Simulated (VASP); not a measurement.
# BN: supercell bands unfolded

BN, F-43m (no. 216), 8 atoms in the cell. PBE, bands of a supercell unfolded onto the primitive cell; PAW potentials N, B (PBE set).

## Input

INCAR.step1:
```
PREC = Accurate
ENCUT = 450
EDIFF = 1E-6
ISMEAR = 0
SIGMA = 0.02
LASPH = True
LREAL = False
ALGO = Normal
NELM = 120
LWAVE = False
LCHARG = False
NBANDS = 11
KPAR = 2
GGA = PE
```

INCAR.step2:
```
PREC = Accurate
ENCUT = 450
EDIFF = 1E-6
ISMEAR = 0
SIGMA = 0.02
LASPH = True
LREAL = Auto
ALGO = Normal
NELM = 120
LWAVE = True
LCHARG = False
NBANDS = 26
GGA = PE
NCORE = 4
```

INCAR.step3, as INCAR.step2 but for:
```
- NELM = 120
- LWAVE = True
- NCORE = 4
+ NELM = 3
+ ISTART = 1
+ LWAVE = False
+ LKPROJ = True
+ NPAR = 1
```

KPOINTS.step1:
```
k-points
0
Gamma
  14 14 7
```

KPOINTS.step2:
```
k-points
0
Gamma
  7 7 7
```

POSCAR.prim:
```
BN
1.0
    0.0000000000      1.8130010000      1.8130010000
    1.8130010000      0.0000000000      1.8130010000
    1.8130010000      1.8130010000      0.0000000000
N B
1 1
Direct
    0.2500000000      0.2500000000      0.2500000000
    0.0000000000      0.0000000000      0.0000000000
```

POSCAR.step1:
```
BN
1.0
    0.0000000000      1.8130010000      1.8130010000
    1.8130010000      0.0000000000      1.8130010000
    1.8130010000      1.8130010000      0.0000000000
N B
1 1
Direct
    0.2500000000      0.2500000000      0.2500000000
    0.0000000000      0.0000000000      0.0000000000
```

POSCAR.step2:
```
BN
1.0
    0.0000000000      3.6260020000      3.6260020000
    3.6260020000      0.0000000000      3.6260020000
    1.8130010000      1.8130010000      0.0000000000
N B
4 4
Direct
    0.1250000000      0.1250000000      0.2500000000
    0.1250000000      0.6250000000      0.2500000000
    0.6250000000      0.1250000000      0.2500000000
    0.6250000000      0.6250000000      0.2500000000
    0.0000000000      0.0000000000      0.0000000000
    0.0000000000      0.5000000000      0.0000000000
    0.5000000000      0.0000000000      0.0000000000
    0.5000000000      0.5000000000      0.0000000000
```

Commands (each step's output is kept before the next begins):
```
cat potpaw_PBE.64/N/POTCAR potpaw_PBE.64/B/POTCAR > POTCAR
cp INCAR.step1 INCAR
cp KPOINTS.step1 KPOINTS
cp POSCAR.step1 POSCAR
mpirun -np 4 vasp_std > vasp.out
rm WAVECAR CHG
cp INCAR.step2 INCAR
cp KPOINTS.step2 KPOINTS
cp POSCAR.step2 POSCAR
mpirun -np 4 vasp_std > vasp.out
cp INCAR.step3 INCAR
mpirun -np 1 vasp_std > vasp.out
```

## Result

- Gap after unfolding (eV): 4.45
- Smallest direct gap after unfolding (eV): 8.77
- Mean change of the direct gaps against the primitive cell (eV): 0.000

Levels next to the gap by k point of the primitive cell, with the weight of each level there (of the pseudo-orbitals, which aren't normalised, so it needn't be 1 for a state of one k point):

| k point | Highest filled (eV) | Weight | Lowest empty (eV) | Weight | Gap there in the primitive cell (eV) |
|---|---|---|---|---|---|
| (0, 0, 0) | 7.30 | 0.87 | 16.07 | 0.92 | 8.77 |
| (0.071, 0.071, 0) | 6.89 | 0.87 | 15.80 | 0.95 | 8.92 |
| (0.143, 0.071, 0) | 6.81 | 0.88 | 15.82 | 0.95 | 9.01 |
| (0.071, 0, 0) | 7.16 | 0.87 | 16.22 | 0.95 | 9.06 |
| (-0.071, 0.071, 0) | 7.17 | 0.87 | 16.34 | 0.92 | 9.17 |
| (0.214, 0.071, 0.143) | 6.63 | 0.88 | 15.80 | 0.96 | 9.18 |
| (-0.5, -0.5, 0) | 2.43 | 0.91 | 11.74 | 1.02 | 9.31 |
| (0.143, 0.143, 0) | 5.93 | 0.88 | 15.24 | 0.97 | 9.31 |
| (0.214, 0.143, 0) | 5.79 | 0.90 | 15.17 | 0.97 | 9.38 |
| (-0.429, -0.429, 0) | 2.60 | 0.91 | 11.99 | 1.02 |  |
| (-0.071, 0.214, 0.143) | 5.52 | 0.90 | 15.09 | 0.97 | 9.57 |
| (-0.357, -0.357, 0) | 3.07 | 0.91 | 12.68 | 1.01 |  |
| (-0.429, -0.5, 0) | 2.54 | 0.91 | 12.16 | 1.01 |  |
| (0.214, 0.214, 0) | 4.83 | 0.89 | 14.49 | 0.98 | 9.66 |
| (0.143, 0, 0) | 6.82 | 0.87 | 16.47 | 1.00 | 9.66 |
| (0.214, 0.071, 0) | 6.50 | 0.88 | 16.17 | 0.96 | 9.68 |
| (-0.286, -0.286, 0) | 3.84 | 0.90 | 13.59 | 1.00 |  |
| (-0.357, -0.429, 0) | 2.86 | 0.91 | 12.63 | 1.01 |  |
| (-0.143, 0.071, 0) | 6.91 | 0.87 | 16.71 | 0.99 | 9.80 |
| (0.286, 0.214, 0) | 4.51 | 0.91 | 14.36 | 0.99 | 9.85 |

VASP 6.6.1 took 47 s on 4 cores (AMD EPYC 7R13 (Zen 3)), a shared host.

Follow-up:

There is a warning in the output of the VASP run above:

```
You have a (more or less) 'small supercell' and for smaller cells
it is recommended to use the reciprocal-space projection scheme!
The real-space optimization is not efficient for small cells and it
is also less accurate ...
Therefore, set LREAL=.FALSE. in the INCAR file.
```

LREAL = Auto evaluates the projectors on a real-space grid. That approximation is meant to save time in large cells, and LREAL = .FALSE. avoids its error.

So the calculation was run again with this line in the INCAR, all else as before:

```
LREAL = .FALSE.
```

The warning no longer appears.

|  | first run | second run |
| --- | --- | --- |
| gap on the k mesh (eV) | 4.45 | 4.45 |

Here the values hardly move, which could only be known by checking.

Both runs used VASP 6.6.1, the later one in a build with local bug fixes. The second took 34 s on one core of an Intel Xeon 6975P-C, on a shared host.
